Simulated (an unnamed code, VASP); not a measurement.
## CdCl2 in two plane-wave programs

Aim: how closely do two programs agree when they are given the same cell, functional and k mesh? The cell is taken from a series of VASP runs on this material, whose earlier steps may have relaxed, scaled or displaced it; both programs get it as it stands. Valence electrons are named where the data sets of a main pair hold unlike numbers.

Main program and level: unnamed code; plane waves, with VASP 6.6.1 beside it; LDA and HSE06.

### Step 1. Starting point

It takes space group P-1 (No. 2, triclinic). Conventional cell: a = 3.858 Å, b = 3.858 Å, c = 6.217 Å, α = 83.27°, β = 84.05°, γ = 60.22°. Cd has 6 Cl at 2.62 Å nearest. Nearest to Cl lie 3 Cd at 2.62 Å. Farther neighbours and most contacts between anions are not listed.

Structure file:

```cif
data_structure
_symmetry_space_group_name_H-M 'P-1'
_symmetry_Int_Tables_number 2
_cell_length_a 3.8576
_cell_length_b 3.8579
_cell_length_c 6.2169
_cell_angle_alpha 83.265
_cell_angle_beta 84.048
_cell_angle_gamma 60.219
_cell_volume 79.64
loop_
_atom_site_label
_atom_site_type_symbol
_atom_site_symmetry_multiplicity
_atom_site_Wyckoff_symbol
_atom_site_fract_x
_atom_site_fract_y
_atom_site_fract_z
_atom_site_occupancy
Cd1 Cd 1 e 0.50000 0.50000 0.00000 1
Cl1 Cl 2 i 0.81198 0.80195 0.22412 1
```

### Step 2. VASP: zone-centre phonons, LDA

Second derivatives magnify differences that forces hide, and they need a tight electronic threshold.

Lines of VASP's logs that name or quote its potential files are left out.

The input, INCAR:

```
SYSTEM = CdCl2
PREC = Accurate
ENCUT = 400
EDIFF = 1E-08
NELM = 100
ISMEAR = 0
SIGMA = 0.02
LREAL = .FALSE.
ALGO = Normal
GGA = CA
NBANDS = 19
LORBIT = 11
LWAVE = .FALSE.
LCHARG = .FALSE.
KPAR = 4
IBRION = 8
LEPSILON = .TRUE.
```

The input, POSCAR:

```
CdCl2
1.0
    3.8576180000      0.0000000000      0.0000000000
    1.9161800000      3.3483750000      0.0000000000
    0.6446740000      0.4710960000      6.1654530000
Cd Cl
1 2
Direct
    0.5000000000      0.5000000000      0.0000000000
    0.8119801272      0.8019492621      0.2241240807
    0.1880198728      0.1980507379      0.7758759193
```

The input, KPOINTS:

```
Automatic mesh
0
Gamma
12 12 6
0 0 0
```

Potentials, in the order of the species: Cd and Cl (LDA family, release 64).

On the command line:

```bash
$ mpirun -np 4 vasp_std
```

Numbers of over 12 decimals in the logs are rounded to 6 here.

Log:

```text
[banner, memory and clock lines left out]
running    4 mpi-ranks, on    1 nodes
 distrk:  each k-point on    1 cores,    4 groups
 distr:  one band on    1 cores,    1 groups

 POSCAR found type information on POSCAR CdCl
 POSCAR found :  2 types and       3 ions
 LDA part: xc-table for (Slater(with rela. corr.)+CA(PZ))
 , standard interpolation
 POSCAR, INCAR and KPOINTS ok, starting setup
 FFT: planning ... GRIDC
 FFT: planning ... GRID_SOFT
 FFT: planning ... GRID
 WAVECAR not read
 entering main loop
       N       E                     dE             d eps       ncg     rms          rms(c)
DAV:   1     0.157063071850E+03    0.15706E+03   -0.10980E+04 16640   0.996E+02
DAV:   2    -0.196725090671E+00   -0.15726E+03   -0.15271E+03 20112   0.267E+02
DAV:   3    -0.968888144289E+01   -0.94922E+01   -0.94612E+01 19350   0.674E+01
DAV:   4    -0.978967403889E+01   -0.10079E+00   -0.10076E+00 21513   0.726E+00
DAV:   5    -0.979108801715E+01   -0.14140E-02   -0.14139E-02 20731   0.815E-01    0.862E+00
DAV:   6    -0.925090583901E+01    0.54018E+00   -0.89727E-01 20803   0.135E+01    0.698E+00
DAV:   7    -0.920108585114E+01    0.49820E-01   -0.29959E-01 19828   0.427E+00    0.306E+00
DAV:   8    -0.919482280448E+01    0.62630E-02   -0.67650E-02 19190   0.303E+00    0.552E-01
DAV:   9    -0.919376644213E+01    0.10564E-02   -0.71891E-03 20009   0.123E+00    0.208E-01
DAV:  10    -0.919374520196E+01    0.21240E-04   -0.60817E-04 21397   0.170E-01    0.357E-02
DAV:  11    -0.919372989478E+01    0.15307E-04   -0.11383E-04 18506   0.135E-01    0.238E-02
DAV:  12    -0.919373446899E+01   -0.45742E-05   -0.16513E-05 18044   0.313E-02    0.530E-03
DAV:  13    -0.919373446785E+01    0.11482E-08   -0.14623E-06 21102   0.158E-02    0.217E-03
DAV:  14    -0.919373461665E+01   -0.14881E-06   -0.18787E-07 17801   0.294E-03    0.125E-03
DAV:  15    -0.919373460815E+01    0.85047E-08   -0.13196E-08 16615   0.137E-03
   1 F= -.91937346E+01 E0= -.91937346E+01  d E =-.110898E-28
 Linear response reoptimize wavefunctions to high precision
DAV:   1    -0.919373460726E+01    0.89085E-09   -0.18370E-08 18701   0.122E-03
DAV:   2    -0.919373460735E+01   -0.98680E-10   -0.98596E-10 10135   0.275E-04
 Linear response G [H, r] |phi>, progress :
  Direction:   1
       N       E                     dE             d eps       ncg     rms
RMM:   1    -0.111017550245E+03   -0.11102E+03    0.23849E+01 33537   0.824E+01
RMM:   2    -0.105314692515E+03    0.57029E+01   -0.83947E+00 28065   0.195E+01
RMM:   3    -0.105392213586E+03   -0.77521E-01   -0.19291E-01 28159   0.287E+00
RMM:   4    -0.105394929745E+03   -0.27162E-02   -0.38637E-03 29819   0.388E-01
RMM:   5    -0.105394987001E+03   -0.57256E-04   -0.17902E-04 30444   0.664E-02
RMM:   6    -0.105394989000E+03   -0.19993E-05   -0.62005E-05 30639   0.122E-02
RMM:   7    -0.105394989128E+03   -0.12794E-06   -0.58615E-05 30849   0.287E-03
RMM:   8    -0.105394989116E+03    0.11650E-07   -0.58165E-05 29594   0.115E-03
RMM:   9    -0.105394989127E+03   -0.10940E-07   -0.56405E-05 22702   0.848E-04
RMM:  10    -0.105394988343E+03    0.78428E-06   -0.43463E-05 18525   0.805E-04
RMM:  11    -0.105394987202E+03    0.11410E-05   -0.37040E-05 17855   0.802E-04
RMM:  12    -0.105394987132E+03    0.70151E-07   -0.79439E-05 17337   0.801E-04
 Linear response G [H, r] |phi>, progress :
  Direction:   2
       N       E                     dE             d eps       ncg     rms
RMM:   1    -0.110573080780E+03   -0.11057E+03    0.27700E+01 33670   0.824E+01
RMM:   2    -0.105313957563E+03    0.52591E+01   -0.83913E+00 28117   0.194E+01
RMM:   3    -0.105392890441E+03   -0.78933E-01   -0.19030E-01 28196   0.287E+00
RMM:   4    -0.105395590695E+03   -0.27003E-02   -0.37343E-03 29882   0.388E-01
RMM:   5    -0.105395644963E+03   -0.54267E-04   -0.13398E-04 30494   0.659E-02
RMM:   6    -0.105395646710E+03   -0.17472E-05   -0.19505E-05 30691   0.121E-02
RMM:   7    -0.105395646738E+03   -0.28338E-07   -0.15134E-05 30902   0.293E-03
RMM:   8    -0.105395646739E+03   -0.11392E-08   -0.14079E-05 29550   0.123E-03
RMM:   9    -0.105395646732E+03    0.73374E-08    0.42997E-06 22951   0.927E-04
RMM:  10    -0.105395646673E+03    0.59451E-07    0.12461E-05 18438   0.884E-04
RMM:  11    -0.105395646358E+03    0.31414E-06    0.51390E-06 17833   0.881E-04
RMM:  12    -0.105395646416E+03   -0.57120E-07   -0.27153E-05 17450   0.880E-04
 Linear response G [H, r] |phi>, progress :
  Direction:   3
       N       E                     dE             d eps       ncg     rms
RMM:   1    -0.113783246573E+03   -0.11378E+03   -0.12934E+00 32496   0.820E+01
RMM:   2    -0.105581393834E+03    0.82019E+01   -0.77512E+00 28396   0.192E+01
RMM:   3    -0.105665290602E+03   -0.83897E-01   -0.16072E-01 28394   0.264E+00
RMM:   4    -0.105667979769E+03   -0.26892E-02   -0.29908E-03 30068   0.352E-01
RMM:   5    -0.105668022419E+03   -0.42650E-04   -0.11939E-04 30542   0.603E-02
[...]
RMM:   4    -0.405396617757E+00    0.16573E-01   -0.40155E-02 28821   0.933E-01    0.352E-01
RMM:   5    -0.409842526507E+00   -0.44459E-02   -0.75356E-03 29487   0.462E-01    0.117E-01
RMM:   6    -0.413891529826E+00   -0.40490E-02   -0.78863E-04 30065   0.145E-01    0.654E-02
RMM:   7    -0.414855785775E+00   -0.96426E-03   -0.11311E-04 29628   0.551E-02    0.157E-02
[...]
RMM:   7    -0.431031673878E+00   -0.41507E-05   -0.16379E-08 30256   0.639E-04    0.115E-04
RMM:   8    -0.431031379584E+00    0.29429E-06   -0.59471E-09 30683   0.173E-04    0.393E-05
RMM:   9    -0.431031579246E+00   -0.19966E-06   -0.56402E-09 30503   0.719E-05    0.112E-05
RMM:  10    -0.431031511001E+00    0.68244E-07   -0.56286E-09 30796   0.409E-05    0.450E-06
RMM:  11    -0.431031536193E+00   -0.25192E-07   -0.57208E-09 30688   0.316E-05    0.172E-06
RMM:  12    -0.431031525705E+00    0.10488E-07   -0.53882E-09 28238   0.272E-05    0.219E-07
RMM:  13    -0.431031524569E+00    0.11363E-08   -0.55099E-09 18042   0.255E-05    0.153E-07
 first order change of Fermi-energy  -0.20179E-01
 force on displaced ion       1 direction 2 :  -0.028  -3.801  -0.046
 Born effective charge ion    1 direction 2 :  -0.004   2.664  -0.003
 Linear response progress:
  Degree of freedom:   3/  6
       N       E                     dE             d eps       ncg     rms          rms(c)
RMM:   1    -0.444619377063E+00   -0.44462E+00   -0.20569E-01 29263   0.293E+00
RMM:   2    -0.444481475822E+00    0.13790E-03   -0.22820E-03 26178   0.332E-01    0.134E-01
RMM:   3    -0.443497877932E+00    0.98360E-03   -0.27982E-04 30609   0.877E-02    0.816E-02
RMM:   4    -0.442756517986E+00    0.74136E-03   -0.11109E-04 31059   0.548E-02    0.338E-02
RMM:   5    -0.442433201731E+00    0.32332E-03   -0.51789E-05 30717   0.378E-02    0.104E-02
RMM:   6    -0.442503935828E+00   -0.70734E-04   -0.30688E-06 30151   0.887E-03    0.126E-03
RMM:   7    -0.442505032186E+00   -0.10964E-05   -0.24744E-08 30922   0.131E-03    0.720E-04
RMM:   8    -0.442504470869E+00    0.56132E-06   -0.65199E-08 30179   0.651E-04    0.131E-04
RMM:   9    -0.442504913551E+00   -0.44268E-06    0.16697E-08 31078   0.160E-04    0.541E-05
RMM:  10    -0.442504978410E+00   -0.64859E-07   -0.56063E-09 30578   0.735E-05    0.734E-06
RMM:  11    -0.442504981244E+00   -0.28342E-08   -0.44193E-09 31192   0.323E-05    0.429E-06
 first order change of Fermi-energy  -0.12812E-02
 force on displaced ion       1 direction 3 :  -0.060  -0.046  -6.633
 Born effective charge ion    1 direction 3 :  -0.001  -0.000   1.336
 Linear response progress:
  Degree of freedom:   4/  6
       N       E                     dE             d eps       ncg     rms          rms(c)
RMM:   1    -0.186268560550E+00   -0.18627E+00    0.23538E-02 39618   0.241E+00
RMM:   2    -0.186371548474E+00   -0.10299E-03   -0.19640E-03 25950   0.317E-01    0.117E-01
RMM:   3    -0.186716129789E+00   -0.34458E-03   -0.78837E-05 27225   0.549E-02    0.647E-02
RMM:   4    -0.187091818038E+00   -0.37569E-03   -0.53544E-05 26950   0.368E-02    0.978E-03
RMM:   5    -0.187025540217E+00    0.66278E-04   -0.31171E-06 29469   0.972E-03    0.262E-03
RMM:   6    -0.187025556846E+00   -0.16629E-07   -0.67798E-08 30053   0.134E-03    0.135E-03
RMM:   7    -0.187036814673E+00   -0.11258E-04   -0.87173E-08 27521   0.989E-04    0.383E-04
RMM:   8    -0.187035433858E+00    0.13808E-05   -0.29518E-08 30330   0.253E-04    0.736E-05
RMM:   9    -0.187034618212E+00    0.81565E-06   -0.25364E-08 30258   0.124E-04    0.302E-05
RMM:  10    -0.187034753118E+00   -0.13491E-06   -0.55302E-08 30322   0.433E-05    0.105E-05
RMM:  11    -0.187034827217E+00   -0.74099E-07   -0.50693E-08 30585   0.324E-05    0.144E-06
RMM:  12    -0.187034823758E+00    0.34589E-08   -0.34042E-08 25053   0.254E-05    0.949E-07
 first order change of Fermi-energy   0.36006E+00
 force on displaced ion       2 direction 1 :  -2.067  -0.002  -0.009
 Born effective charge ion    2 direction 1 :  -1.330   0.002   0.002
 Linear response progress:
  Degree of freedom:   5/  6
       N       E                     dE             d eps       ncg     rms          rms(c)
RMM:   1    -0.186452884686E+00   -0.18645E+00    0.22210E-02 39614   0.241E+00
RMM:   2    -0.186412330411E+00    0.40554E-04   -0.21147E-03 26013   0.322E-01    0.117E-01
RMM:   3    -0.186756308640E+00   -0.34398E-03   -0.79239E-05 27396   0.555E-02    0.646E-02
RMM:   4    -0.187131391480E+00   -0.37508E-03   -0.53417E-05 26993   0.367E-02    0.976E-03
RMM:   5    -0.187065023530E+00    0.66368E-04   -0.31317E-06 29460   0.971E-03    0.267E-03
RMM:   6    -0.187065123561E+00   -0.10003E-06   -0.28951E-08 30035   0.136E-03    0.139E-03
RMM:   7    -0.187076531383E+00   -0.11408E-04   -0.54944E-08 27632   0.101E-03    0.398E-04
RMM:   8    -0.187075241709E+00    0.12897E-05    0.32839E-09 30366   0.258E-04    0.803E-05
RMM:   9    -0.187074384407E+00    0.85730E-06    0.32841E-09 30285   0.129E-04    0.326E-05
RMM:  10    -0.187074517733E+00   -0.13333E-06    0.28664E-09 30279   0.463E-05    0.875E-06
RMM:  11    -0.187074575532E+00   -0.57799E-07   -0.14255E-08 30718   0.345E-05    0.182E-06
RMM:  12    -0.187074574983E+00    0.54901E-09   -0.14077E-08 24440   0.281E-05    0.110E-06
 first order change of Fermi-energy   0.39489E+00
 force on displaced ion       2 direction 2 :  -0.001  -2.089   0.003
 Born effective charge ion    2 direction 2 :   0.002  -1.332   0.001
 Linear response progress:
  Degree of freedom:   6/  6
       N       E                     dE             d eps       ncg     rms          rms(c)
RMM:   1    -0.210549452959E+00   -0.21055E+00    0.10187E-02 38829   0.239E+00
RMM:   2    -0.209581475147E+00    0.96798E-03   -0.21516E-03 25829   0.327E-01    0.171E-01
RMM:   3    -0.209669724208E+00   -0.88249E-04   -0.13796E-04 28609   0.635E-02    0.914E-02
RMM:   4    -0.209809231605E+00   -0.13951E-03   -0.47215E-05 29704   0.304E-02    0.239E-02
RMM:   5    -0.209814275928E+00   -0.50443E-05   -0.44455E-06 29736   0.121E-02    0.603E-03
RMM:   6    -0.209791477580E+00    0.22798E-04   -0.33990E-07 29971   0.311E-03    0.203E-03
RMM:   7    -0.209791422475E+00    0.55104E-07   -0.92032E-08 30153   0.105E-03    0.452E-04
RMM:   8    -0.209792897088E+00   -0.14746E-05    0.82222E-09 30137   0.502E-04    0.193E-04
RMM:   9    -0.209792301250E+00    0.59584E-06    0.21657E-08 30528   0.173E-04    0.463E-05
RMM:  10    -0.209792257907E+00    0.43342E-07    0.18393E-08 31076   0.669E-05    0.110E-05
RMM:  11    -0.209792299926E+00   -0.42019E-07   -0.13614E-08 30994   0.417E-05    0.364E-06
RMM:  12    -0.209792305680E+00   -0.57543E-08   -0.77344E-11 29164   0.362E-05    0.936E-07
 first order change of Fermi-energy   0.38340E+00
 force on displaced ion       2 direction 3 :  -0.011   0.001  -4.685
 Born effective charge ion    2 direction 3 :   0.001   0.000  -0.668
 Born effective charges drift removed
 Linear response finished
```

(Continued in part 2 of 3.)

[Lines on the potential files, build, host, timing and source positions are cut from VASP's logs without a mark.]

[Logs are printed without paths, hosts, clocks, repeated set-up lines and the standing remarks that a program may print on its own settings, such as how far it seeks lower states.]

[Hosts, paths, dates, database ids (printed as entryN), source tags and the programs' standing remarks are cut or masked in the printed files.]

[VASP runs that did not converge can be left out without a line of their own.]
